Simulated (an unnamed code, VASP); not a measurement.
# AlCuTe2: VASP beside the unnamed code

Wanted: the spread between two codes on one cell, functional and k mesh. Of the first pair: The structure shown is the start of the unnamed-code relaxation below; VASP solves that cell, so the two are compared at the walk's first step.

Program: the unnamed code. Level of theory: plane waves, with VASP 6.6.1 beside it; PBE. Results are calculated unless marked as measured.

## (1) The starting structure

The cell holds 4 atoms: 2 Te, 1 Cu and 1 Al. Its edges and angles: a = 3.800 Å, b = 3.800 Å, c = 30.577 Å, α = 90.0°, β = 90.0°, γ = 90.0°. Vacuum lies along c. The height across the vacuum is the one that the program set for its solve, not the one typed.

## (2) the unnamed code: relaxation, PBE

The unnamed code runs on its default PAW (the set named soft_2) files.

The two programs are compared at the cell with which this relaxation starts, whose forces are those of its first step.

The input, input.yaml:

```yaml
crystal:
  lattice:
    - [3.79963802, 0.0, 0.0]
    - [0.0, 3.79963802, 0.0]
    - [0.0, 0.0, 19.45197994]
  atoms:
    - { symbol: Te, position: [0.0, 0.0, 0.41289592] }
    - { symbol: Te, position: [0.5, 0.5, 0.58710408] }
    - { symbol: Cu, position: [0.0, 0.5, 0.5] }
    - { symbol: Al, position: [0.5, 0.0, 0.5] }
  periodic: [true, true, false]
kpoints:
  mp_grid: { grid: [7, 7, 1] }
scf:
  occupations: { method: fermi_dirac, width: 0.05 }
hamiltonian:
  xc: pbe
  pseudopotentials: { kind: paw }
output:
  forces: true
  stress: true
relax:
  f_tol: 0.02
  max_steps: 50
  cell: {}
```

Command:

```bash
> dft run input.yaml --threads 4 --pin off --max-ram 8192MiB --backend cpu --events-out ev --progress --plain --runs-dir out
```

Numbers of over 12 decimals in the logs are rounded to 6 here.

What it wrote:

```text
Warning: crystal.periodic: the lattice vector that does not repeat stood 0.000° off the slab's normal, 19.452 Å along it as the deck builds it. The run solves the slab on a vector along the normal, 30.577 Å long, with every atom where it was (on the deck's vector they left 16.06 Å outside them, and the widest stretch free of ions among them is 1.69 Å). A fractional position that the run reports is one of the run's ce [...]
crystal.periodic: the lattice vector that does not repeat stood 0.000° off the slab's normal, 19.452 Å along it as the deck builds it. The run solves the slab on a vector along the normal, 30.577 Å long, with every atom where it was (on the deck's vector they left 16.06 Å outside them, and the widest stretch free of ions among them is 1.69 Å). A fractional position that the run reports is one of the run's cell, which [...]
Engine: dft, x86_64-unknown-linux-gnu
Pseudopotentials: kind: paw
Pseudopotential: Te, paw, valence charge 16, recommended cutoff 420 eV (normal), Te.paw
Pseudopotential: Cu, paw, valence charge 19, recommended cutoff 420 eV (normal), Cu.paw
Pseudopotential: Al, paw, valence charge 3, recommended cutoff 420 eV (normal), Al.paw
Functional definition: PBE
  parameter kappa = 0.804
  parameter beta = 0.066725
  exchange = pbe_x(kappa = kappa, mu = beta*pi^2/3)
  correlation = pbe_c(beta = beta)
Crystal: 4 atoms, lattice volume = 441.453 Å³
Basis set: ecut = 420 eV, 8631 PW (Γ), exchange–correlation on 54×54×432 points (8 copies of the dense FFT grid, shifted against one another)
Bands: 33, of which v1, the nominal top of the filled ones, is band 27 counted from 1 (26 counted from 0)
Symmetry: 8 space group operations
Space group: P-4m2 (ITA 115), of the structure as read, at distance tolerance 7.6e-5 Å
k-points: 10 of 49
Non-local potential: Te, projectors of the file, l = 0: 2, l = 1: 2, l = 2: 2, l = 3: 2
Non-local potential: Cu, projectors of the file, l = 0: 3, l = 1: 2, l = 2: 3, l = 3: 1
Non-local potential: Al, projectors of the file, l = 0: 2, l = 1: 2, l = 2: 1
PAW form: soft (Blöchl's): semilocal exchange-correlation on the pseudo side does not see the compensation charge
PAW one-centre angular grid: Te, 590 points (default); XC on 64 Gauss nodes
PAW one-centre angular grid: Cu, 590 points (default); XC on 64 Gauss nodes
PAW one-centre angular grid: Al, 110 points (default); XC on 64 Gauss nodes
Initial density: superposition of atomic densities (neutral atoms: chi_scale 0, normalization atom), corrected by the library's trained network
Initial wavefunctions: pseudopotential atomic-orbital guess
Functional: x = pbe(κ = 0.804, μ = 0.219515), c = pbe(β = 0.066725)
SCF iter   1: F=—  HF=-21123.142030 eV  |F-HF|=—  |Δ(HF+E_count)|=         —  Δρ=1.95e-3  dr2=4.96e-2  ethr=1.77e-3  ⟨swp⟩=14.2  Hψ=2230  notcnv=0
[...]
SCF iter   2: F=—  HF=-21123.779748 eV  |F-HF|=—  |Δ(HF+E_count)|=   1.67e-2  Δρ=3.35e-4  dr2=1.09e-4  ethr=8.73e-8  ⟨swp⟩=3.7  Hψ=812  notcnv=0
SCF iter   3: F=—  HF=-21123.784713 eV  |F-HF|=—  |Δ(HF+E_count)|=   4.97e-3  Δρ=2.17e-4  dr2=8.92e-5  ethr=8.73e-8  ⟨swp⟩=3.0  Hψ=744  notcnv=0
SCF iter   4: F=—  HF=-21123.787715 eV  |F-HF|=—  |Δ(HF+E_count)|=   3.00e-3  Δρ=3.39e-5  dr2=1.08e-6  ethr=8.73e-8  ⟨swp⟩=3.0  Hψ=697  notcnv=0
SCF iter   5: F=—  HF=-21123.787979 eV  |F-HF|=—  |Δ(HF+E_count)|=   2.64e-4  Δρ=1.31e-5  dr2=2.85e-7  ethr=2.00e-9  ⟨swp⟩=3.1  Hψ=618  notcnv=0
SCF iter   6: F=—  HF=-21123.788023 eV  |F-HF|=—  |Δ(HF+E_count)|=   4.44e-5  Δρ=2.30e-6  dr2=3.44e-8  ethr=5.28e-10  ⟨swp⟩=2.6  Hψ=480  notcnv=0
SCF iter   7: F=—  HF=-21123.788025 eV  |F-HF|=—  |Δ(HF+E_count)|=   1.18e-6  Δρ=6.84e-7  dr2=1.30e-9  ethr=6.37e-11  ⟨swp⟩=3.0  Hψ=575  notcnv=0
SCF iter   8: F=—  HF=-21123.788025 eV  |F-HF|=—  |Δ(HF+E_count)|=   1.65e-7  Δρ=3.01e-7  dr2=2.44e-10  ethr=2.40e-12  ⟨swp⟩=3.0  Hψ=713  notcnv=0
SCF iter   9: F=—  HF=-21123.788025 eV  |F-HF|=—  |Δ(HF+E_count)|=   6.75e-8  Δρ=8.04e-8  dr2=2.39e-11  ethr=1.00e-12  ⟨swp⟩=8.2  Hψ=2102  notcnv=0
SCF iter  10: F=-21123.788025 eV  HF=-21123.788025 eV  |F-HF|=3.64e-11  |Δ(HF+E_count)|=   8.60e-9  Δρ=5.90e-9  dr2=3.06e-13  ethr=1.00e-12  ⟨swp⟩=7.7  Hψ=1544  notcnv=0
SCF 5 converged in 10 iterations: F = -21123.788025 eV  dr2 = 3.06e-13
relax step   5: F+E_penalty+E_count = -21123.78802480 eV  Δ(F+E_penalty+E_count) = -6.448e-3 eV  max|allowed force component| = 9.946e-3 eV/Å  Δτ_max = 0.0000 Å  P = +0.112 N/m  Ω = 515.240 Å³  fix = [c, alpha, beta]  reactions: c +0.000 N/m  stress off target by 1.12e-1 N/m on what of the cell is left free  SCF on the basis re-selected at this cell (its energy is not comparable with the rows above)  (10 SCF iters)
[...]
relax step   6: F+E_penalty+E_count = -21123.78813373 eV  Δ(F+E_penalty+E_count) = -1.089e-4 eV  max|allowed force component| = 3.379e-4 eV/Å  Δτ_max = 0.0013 Å  P = +0.016 N/m  Ω = 516.803 Å³  energy of the carried Pulay correction = -8.079e-5 eV  fix = [c, alpha, beta]  reactions: c +0.000 N/m  (7 SCF iters, dr2 threshold 1.74e-8 eV, accepted)
[...]
relax step   7: F+E_penalty+E_count = -21123.78820959 eV  Δ(F+E_penalty+E_count) = -7.586e-5 eV  max|allowed force component| = 3.345e-4 eV/Å  Δτ_max = 0.0000 Å  P = +0.015 N/m  Ω = 516.803 Å³  fix = [c, alpha, beta]  reactions: c +0.000 N/m  stress off target by 1.55e-2 N/m on what of the cell is left free  SCF on the basis re-selected at this cell (its energy is not comparable with the rows above)  (7 SCF iters)
basis re-selected at this cell: Δ(F+E_penalty+E_count) = -7.586e-5 eV, ΔP = -0.000 N/m vs the last step (what re-selecting the basis moved, of the pressure what is left beyond the Pulay correction that the steps carried, after the strain that the cell walked since its last selection, with what the two solves' SCF thresholds leave and, on support functions, any second-order correction that the steps lacked; it is no m [...]
SCF converged after 7 iterations
Free energy (F): -21123.788210 eV
Harris-Foulkes:  -21123.788210 eV  (|F-HF|=1.03e-8)
Internal energy: -21123.788203 eV  (E = F + TS)
E sigma→0 (E₀):  -21123.788206 eV
Entropy (-TS):   -0.000007 eV (-0.002 meV/atom)
Fermi energy:    -3.982760 eV
--- Per-component energies (eV) ---
  E_band       = -1724.351392
  E_kinetic    = 683.670069
  E_local      = -102833.637817  (includes V_loc(G=0)·N_el)
  E_nonlocal   = -213.147808
  E_hartree    = 51108.879900
  E_xc         = -376.233333
  E_vxc        = -350.576651  (∫ρ·V_xc dr)
  E_paw        = -11461.907804  (= ΣΔE_a)
  E_vpaw       = -1228.418999  (= ΣTr[D̂ρ^β])
  E_aug_tail   = -0.000077  (compensation charges beyond the density's cutoff)
  E_ewald      = 41968.588667
  E_smearing   = -0.000007  (= −TS)
  E_closure    = 0.000000  (closes the sum)
  Σ components = -21123.788210   (vs F -21123.788210, Δ=0.00e0)
--- Forces (eV/Å), atoms counted from 1 ---
  atom   1  Te    -0.00000000     0.00000000    -0.00033446
  atom   2  Te    -0.00000000     0.00000000     0.00033446
  atom   3  Cu     0.00000000    -0.00000000     0.00000000
  atom   4  Al    -0.00000000     0.00000000    -0.00000000
  max |Σ_I F_I| component: 2.22e-17 eV/Å
--- 2D stress c σ (N/m, compression-positive) ---
        0.015492       0.000000       0.000000
        0.000000       0.015492       0.000000
        0.000000       0.000000       0.000000
  P = ½ c Tr σ = 0.0155 N/m
--- Relaxed structure (5 steps of the walk, 5 accepted, 2 SCFs on fresh bases) ---
  F+E_penalty+E_count = -21123.78820959 eV   max|allowed force component| = 3.345e-4 eV/Å   (the final SCF, on the basis selected at the relaxed cell)
  cell:  # Å, volume = 516.8034 Å³
    - [4.111142, 0.0, 0]
    - [0.0, 4.111142, 0.0]
    - [0, 0.0, 30.577387]
  atoms:
    - { symbol: Te, position: [0, 0.0, 0.261876] }
    - { symbol: Te, position: [0.500000, 0.500000, 0.374280] }
    - { symbol: Cu, position: [0, 0.500000, 0.318078] }
    - { symbol: Al, position: [0.500000, 0.0, 0.318078] }
```

Elapsed: 14 s, on 4 threads of Intel Xeon 6975P-C (Granite Rapids), shared host; peak memory 0.9 GiB.

## (3) VASP: single point, PBE, start cell, pair 1

The same cell, functional, mesh and smearing now go to VASP, with its own data sets.

Lines of VASP's logs that name or quote its potential files are left out.

The input, INCAR:

```
SYSTEM = AlCuTe2
PREC = Accurate
ENCUT = 520
EDIFF = 1E-06
NELM = 120
ISMEAR = -1
SIGMA = 0.05
LREAL = .FALSE.
ALGO = Normal
GGA = PE
NBANDS = 19
LASPH = .TRUE.
LORBIT = 11
LWAVE = .FALSE.
LCHARG = .FALSE.
ISIF = 2
LDIPOL = .TRUE.
IDIPOL = 3
DIPOL = 0.5 0.5 0.318
LVHAR = .TRUE.
GGA_COMPAT = .FALSE.
EFERMI = MIDGAP
NELMDL = -8
KPAR = 2
```

The input, POSCAR:

```
AlCuTe2
1.0
    3.7996380000      0.0000000000      0.0000000000
    0.0000000000      3.7996380000      0.0000000000
    0.0000000000      0.0000000000     30.5773870000
Te Cu Al
2 1 1
Direct
    0.0000000000      0.0000000000      0.2626661003
    0.5000000000      0.5000000000      0.3734896314
    0.0000000000      0.5000000000      0.3180778658
    0.5000000000      0.0000000000      0.3180778658
```

The input, KPOINTS:

```
Automatic mesh
0
Gamma
7 7 1
0 0 0
```

The projector-augmented-wave data sets are Te, Cu and Al (PBE family, release 64).

Command:

```bash
> mpirun -np 2 vasp_std
```

What it wrote:

```text
[banner, memory and clock lines left out]
running    2 mpi-ranks, on    1 nodes
 distrk:  each k-point on    1 cores,    2 groups
 distr:  one band on    1 cores,    1 groups

 POSCAR found type information on POSCAR TeCuAl
 POSCAR found :  3 types and       4 ions
 LDA part: xc-table for (Slater+PW92), standard interpolation
 POSCAR, INCAR and KPOINTS ok, starting setup
 FFT: planning ... GRIDC
 FFT: planning ... GRID_SOFT
 FFT: planning ... GRID
 WAVECAR not read
 entering main loop
       N       E                     dE             d eps       ncg     rms          rms(c)
DAV:   1     0.186757869541E+03    0.18676E+03   -0.78544E+03   380   0.961E+02
DAV:   2     0.357798822393E+01   -0.18318E+03   -0.17473E+03   496   0.222E+02
DAV:   3    -0.146541674678E+02   -0.18232E+02   -0.17814E+02   512   0.762E+01
DAV:   4    -0.155272932212E+02   -0.87313E+00   -0.87185E+00   586   0.201E+01
DAV:   5    -0.155403150220E+02   -0.13022E-01   -0.13020E-01   594   0.238E+00
DAV:   6    -0.155406437699E+02   -0.32875E-03   -0.32873E-03   597   0.367E-01
DAV:   7    -0.155406554997E+02   -0.11730E-04   -0.11730E-04   594   0.595E-02
DAV:   8    -0.155406559763E+02   -0.47660E-06   -0.47626E-06   597   0.122E-02    0.149E+01
DAV:   9    -0.157566943550E+02   -0.21604E+00   -0.35690E+01   454   0.148E+02    0.104E+01
DAV:  10    -0.142940111634E+02    0.14627E+01   -0.86907E+00   514   0.981E+01    0.457E+00
DAV:  11    -0.143690942315E+02   -0.75083E-01   -0.94100E-01   581   0.979E+00    0.240E+00
DAV:  12    -0.142959944823E+02    0.73100E-01   -0.66084E-01   453   0.249E+01    0.507E-01
DAV:  13    -0.142958518076E+02    0.14267E-03   -0.85963E-02   576   0.835E+00    0.395E-01
DAV:  14    -0.142942138964E+02    0.16379E-02   -0.12835E-02   549   0.329E+00    0.165E-01
[...]
DAV:  20    -0.142948765637E+02   -0.96013E-04   -0.15348E-05   439   0.301E-02    0.764E-03
DAV:  21    -0.142949598426E+02   -0.83279E-04   -0.35414E-06   407   0.464E-02    0.183E-03
DAV:  22    -0.142949929387E+02   -0.33096E-04   -0.18469E-06   407   0.737E-03    0.250E-03
DAV:  23    -0.142950156397E+02   -0.22701E-04   -0.90927E-07   389   0.128E-02    0.177E-03
DAV:  24    -0.142950182666E+02   -0.26269E-05   -0.17706E-07   418   0.784E-03    0.118E-03
DAV:  25    -0.142950233831E+02   -0.51165E-05   -0.14408E-07   357   0.549E-03    0.698E-04
DAV:  26    -0.142950266244E+02   -0.32412E-05   -0.11647E-07   365   0.162E-03    0.637E-04
DAV:  27    -0.142950271440E+02   -0.51965E-06   -0.11937E-08   368   0.250E-03
   1 F= -.14295027E+02 E0= -.14295027E+02  d E =-.421310E-07
```

(Part 1 of 2 ends here.)

[Lines on the potential files, build, host, timing and source positions are cut from VASP's logs without a mark.]

[Logs are printed without paths, hosts, clocks, repeated set-up lines and the standing remarks that a program may print on its own settings, such as how far it seeks lower states.]

[Hosts, paths, dates, database ids (printed as entryN), source tags and the programs' standing remarks are cut or masked in the printed files.]

[VASP runs that did not converge can be left out without a line of their own.]
